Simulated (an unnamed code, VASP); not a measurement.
**Cross-check of SnSe2 between VASP and the unnamed code**

One calculation is typed for both programs; each brings its own data sets. How far apart do they land? The cell is taken from a series of runs on this material, whose earlier steps may have relaxed, scaled, displaced or heated it; both programs get it as it stands.

Calculated with the unnamed code; plane waves, with VASP 6.6.1 beside it; PBE with D3(BJ).

## (1) Set-up

The cell holds 6 atoms: 2 Sn and 4 Se. Cell: a = 3.834 Å, b = 3.834 Å, c = 42.360 Å, α = 90.0°, β = 90.0°, γ = 120.0°. Vacuum lies along c.

## (2) the unnamed code: zone-centre phonons, PBE with D3(BJ)

The unnamed code runs on its PAW soft_1 files.

Second derivatives magnify differences that forces hide, and they need a tight electronic threshold.

Contents of input.yaml:

```yaml
crystal:
  lattice:
    - [3.8336160515, 0.0, 0.0]
    - [-1.9168080257, 3.3200088889, 0.0]
    - [0.0, 0.0, 42.35996928]
  atoms:
    - { symbol: Sn, position: [0.0, 0.0, 0.2276599951] }
    - { symbol: Se, position: [0.3333333333, 0.6666666667, 0.2653658773] }
    - { symbol: Se, position: [0.6666666667, 0.3333333333, 0.1899802079] }
    - { symbol: Sn, position: [0.0, 0.0, 0.3691298617] }
    - { symbol: Se, position: [0.3333333333, 0.6666666667, 0.4068096489] }
    - { symbol: Se, position: [0.6666666667, 0.3333333333, 0.3314239795] }
  periodic: [true, true, false]
kpoints:
  mp_grid: { grid: [9, 9, 1] }
hamiltonian:
  xc: pbe
  dispersion: d3bj
  pseudopotentials: { kind: paw, paw: { folder: soft_1 } }
scf:
  occupations: { method: fixed }
output:
  eigenvalues: true
phonons:
  method: dfpt
```

Command:

```console
> dft run input.yaml --threads 8 --pin off --max-ram 20480MiB --backend cpu --events-out ev --progress --plain --runs-dir out
```

Numbers of over 12 decimals in the logs are rounded to 6 here.

Log:

```text
Warning: crystal.symmetry: narrowed to the stabiliser of the run's FFT grids — unitary ops 12 → 6. A phonons.method: dfpt run fills in the rows of the dynamical matrix that it does not solve by its symmetry operations, which is exact only for operations that map its FFT grids onto themselves: filled in by any other, the frequencies could depend on the order in which like atoms are typed, or, by more than the grids' own error, on where the crystal sits among the grids' points. Excluded: 6 operations. The run can therefore solve more perturbations, solve them on more k-points, or both, and cost more. [rest of the remark cut]
Engine: dft, aarch64-unknown-linux-gnu
Pseudopotentials: kind: paw
Pseudopotential: Sn, paw, valence charge 14, recommended cutoff 420 eV (normal), soft_1/Sn.paw
Pseudopotential: Se, paw, valence charge 16, recommended cutoff 420 eV (normal), soft_1/Se.paw
Functional definition: PBE
  parameter kappa = 0.804
  parameter beta = 0.066725
  exchange = pbe_x(kappa = kappa, mu = beta*pi^2/3)
  correlation = pbe_c(beta = beta)
Crystal: 6 atoms, lattice volume = 539.142 Å³
Basis set: ecut = 420 eV, 10509 PW (Γ), exchange–correlation on 54×54×576 points (8 copies of the dense FFT grid, shifted against one another)
Bands: 56, of which v1, the nominal top of the filled ones, is band 46 counted from 1 (45 counted from 0)
Symmetry: 12 space group operations
k-points: 25 of 81 (irreducible under 2 space group operations, time reversal used)
Non-local potential: Sn, projectors of the file, l = 0: 2, l = 1: 2, l = 2: 2, l = 3: 1
Non-local potential: Se, projectors of the file, l = 0: 2, l = 1: 2, l = 2: 3, l = 3: 1
PAW form: soft (Blöchl's): semilocal exchange-correlation on the pseudo side does not see the compensation charge
PAW one-centre angular grid: Sn, 590 points (default); XC on 64 Gauss nodes
PAW one-centre angular grid: Se, 590 points (default); XC on 64 Gauss nodes
Initial density: superposition of atomic densities (neutral atoms: chi_scale 0, normalization atom)
Initial wavefunctions: pseudopotential atomic-orbital guess
Functional: x = pbe(κ = 0.804, μ = 0.219515), c = pbe(β = 0.066725)
iter 1 solved again at ethr=2.18e-3 eV; its pass at ethr=3.10e-3 eV (dr2=2.01e0 eV) is discarded
SCF iter   1: F=—  HF=-33929.268148 eV  |F-HF|=—  |Δ(HF+E_count)|=         —  Δρ=1.58e-2  dr2=2.01e0  ethr=2.18e-3  ⟨swp⟩=2.0  Hψ=6751  notcnv=0  defer=198
preconditioner: auto → Resta (q_TF=auto, 2.032 Å⁻¹)  ε∞=1.5  [insulator: Δε(μ)=1.017 eV  Ē_g=15.844 eV  n_scr=80 (ndim 8)  ℏωp=11.5 eV  f_vac=0.699  ε∞_Penn≈1.5  vacuum switching on, ρ_ref=1.8e-2 e/Å³]
SCF iter   2: F=—  HF=-33928.776397 eV  |F-HF|=—  |Δ(HF+E_count)|=   4.92e-1  Δρ=6.94e-3  dr2=2.77e-1  ethr=2.18e-3  ⟨swp⟩=3.6  Hψ=2227  notcnv=0  defer=200
SCF iter   3: F=—  HF=-33928.745022 eV  |F-HF|=—  |Δ(HF+E_count)|=   3.14e-2  Δρ=3.63e-3  dr2=6.92e-2  ethr=3.01e-4  ⟨swp⟩=3.5  Hψ=2446  notcnv=0  defer=200
SCF iter   4: F=—  HF=-33928.751017 eV  |F-HF|=—  |Δ(HF+E_count)|=   5.99e-3  Δρ=1.45e-3  dr2=9.44e-2  ethr=7.53e-5  ⟨swp⟩=3.5  Hψ=1985  notcnv=0  defer=200
SCF iter   5: F=—  HF=-33928.744747 eV  |F-HF|=—  |Δ(HF+E_count)|=   6.27e-3  Δρ=8.76e-4  dr2=2.72e-2  ethr=7.53e-5  ⟨swp⟩=3.4  Hψ=1715  notcnv=0  defer=200
SCF iter   6: F=—  HF=-33928.742588 eV  |F-HF|=—  |Δ(HF+E_count)|=   2.16e-3  Δρ=3.09e-4  dr2=2.18e-3  ethr=2.95e-5  ⟨swp⟩=2.3  Hψ=1781  notcnv=0  defer=200
SCF iter   7: F=—  HF=-33928.742458 eV  |F-HF|=—  |Δ(HF+E_count)|=   1.30e-4  Δρ=7.15e-5  dr2=1.02e-4  ethr=2.37e-6  ⟨swp⟩=2.2  Hψ=2031  notcnv=0  defer=200
SCF iter   8: F=—  HF=-33928.742474 eV  |F-HF|=—  |Δ(HF+E_count)|=   1.60e-5  Δρ=2.09e-5  dr2=2.12e-6  ethr=1.11e-7  ⟨swp⟩=3.5  Hψ=2314  notcnv=0  defer=200
SCF iter   9: F=—  HF=-33928.742558 eV  |F-HF|=—  |Δ(HF+E_count)|=   8.45e-5  Δρ=9.91e-6  dr2=8.64e-7  ethr=2.30e-9  ⟨swp⟩=3.3  Hψ=2944  notcnv=0  defer=200
SCF iter  10: F=—  HF=-33928.742558 eV  |F-HF|=—  |Δ(HF+E_count)|=   2.16e-7  Δρ=2.70e-6  dr2=6.12e-8  ethr=9.40e-10  ⟨swp⟩=2.2  Hψ=1999  notcnv=0  defer=200
SCF iter  11: F=—  HF=-33928.742558 eV  |F-HF|=—  |Δ(HF+E_count)|=   1.63e-8  Δρ=4.04e-7  dr2=1.40e-9  ethr=6.66e-11  ⟨swp⟩=3.0  Hψ=2755  notcnv=0  defer=200
SCF iter  12: F=—  HF=-33928.742558 eV  |F-HF|=—  |Δ(HF+E_count)|=  2.47e-10  Δρ=1.40e-7  dr2=1.32e-10  ethr=1.53e-12  ⟨swp⟩=3.2  Hψ=2935  notcnv=0  defer=200
SCF iter  13: F=-33928.742558 eV  HF=-33928.742558 eV  |F-HF|=0.00e0  |Δ(HF+E_count)|=  7.28e-11  Δρ=3.67e-8  dr2=2.72e-11  ethr=1.00e-12  ⟨swp⟩=28.8  Hψ=12987  notcnv=0
SCF 1 converged in 13 iterations: F = -33928.742558 eV  dr2 = 2.72e-11
  greatest PAW one-centre occupation: 1.000 electrons in one spin orbital (limit 2), on the Se atom at site 5 (counted from 0), in its partial waves of l = 2
DFPT response loops at Γ: preconditioner auto → none (the input reference at scf.mixing.eps_inf says where Resta's filter doesn't serve); β = 0.50; Broyden in place of MSR1
SCF converged after 13 iterations
Free energy (F): -33928.742558 eV
Harris-Foulkes:  -33928.742558 eV  (|F-HF|=0.00e0)
Internal energy: -33928.742558 eV  (E = F + TS)
E sigma→0 (E₀):  -33928.742558 eV
Fermi energy:    -5.941290 eV
--- Per-component energies (eV) ---
  E_band       = -3001.180470
  E_kinetic    = 778.902924
  E_local      = -420696.339932  (includes V_loc(G=0)·N_el)
  E_nonlocal   = -1127.187924
  E_hartree    = 209984.866622
  E_xc         = -590.553924
  E_vxc        = -520.196972  (∫ρ·V_xc dr)
  E_paw        = -17263.439721  (= ΣΔE_a)
  E_vpaw       = -1406.093064  (= ΣTr[D̂ρ^β])
  E_aug_tail   = -0.000931  (compensation charges beyond the density's cutoff)
  E_ewald      = 194986.849370
  E_disp       = -1.839041  (pairwise vdW)
  E_smearing   = -0.000000  (= −TS)
  E_closure    = -0.000000  (closes the sum)
  Σ components = -33928.742558   (vs F -33928.742558, Δ=0.00e0)
--- Band table (eV; the first three rows and the last of 25) ---
  k-point 0: bands = [... 42 lower, -6.1538, -6.1538, -6.0346, -6.0346, -4.6701, -3.7846, -2.9042, -2.7935, ... 6 higher]
  k-point 1: bands = [... 42 lower, -6.6717, -6.2437, -6.1016, -5.9413, -3.9609, -3.6512, -2.3203, -2.1641, ... 6 higher]
  k-point 2: bands = [... 42 lower, -7.1845, -6.2459, -6.2087, -5.9746, -4.2380, -3.7859, -2.0801, -1.6448, ... 6 higher]
  k-point 24: bands = [... 42 lower, -7.5356, -7.0904, -6.4117, -6.3118, -4.1855, -3.8877, -1.4203, -1.1489, ... 6 higher]
  ° read free of the cell's end (the report's vacuum.weakly_bound_levels)
--- Phonons (Γ-DFPT): 12 representative perturbations + reference, on 25 of 81 k-points (Σ response iterations 49) ---
  ASR residual: 8.264e-5 → 0.000e0 eV/Å²; symmetrization residual: 2.127e-5 eV/Å²
  The last average, over the group as it would stand without the narrowing to the FFT grids, took up to 2.174e-5 eV/Å² of the zone centre's force constants
  pairwise dispersion correction: d3bj (s6 = 1.0, s8 = 0.7875, a1 = 0.4289, a2_bohr = 4.4407), with the weights of each atom's references fixed at the reference crystal's, and the forces and stress that the weights' published response gives there kept as a pressure on the atom's counted neighbours (hamiltonian.dispersion)
  ASR residual per site (eV/Å²): 5.64e-5 3.87e-5 3.09e-5 8.26e-5 3.00e-5 2.50e-5
  Γ frequencies (cm⁻¹): 0.00 0.00 0.00 18.39 18.39 27.56 107.21 107.21 115.68 115.68 142.58 142.58 148.57 148.57 180.10 180.96 251.13 251.61
  non-analytic LO–TO correction: not included (Born effective charges unavailable; polar crystals: no LO–TO splitting at Γ)
```

Run time: 2.3 min. Hardware: 8 threads of Arm Neoverse V2, shared host; peak memory 3.3 GiB.

[end of part 1 of 3]

[Lines on the potential files, build, host, timing and source positions are cut from VASP's logs without a mark.]

[Logs are printed without paths, hosts, clocks, repeated set-up lines and the standing remarks that a program may print on its own settings, such as how far it seeks lower states.]

[Hosts, paths, dates, database ids (printed as entryN), source tags and the programs' standing remarks are cut or masked in the printed files.]

[VASP runs that did not converge can be left out without a line of their own.]
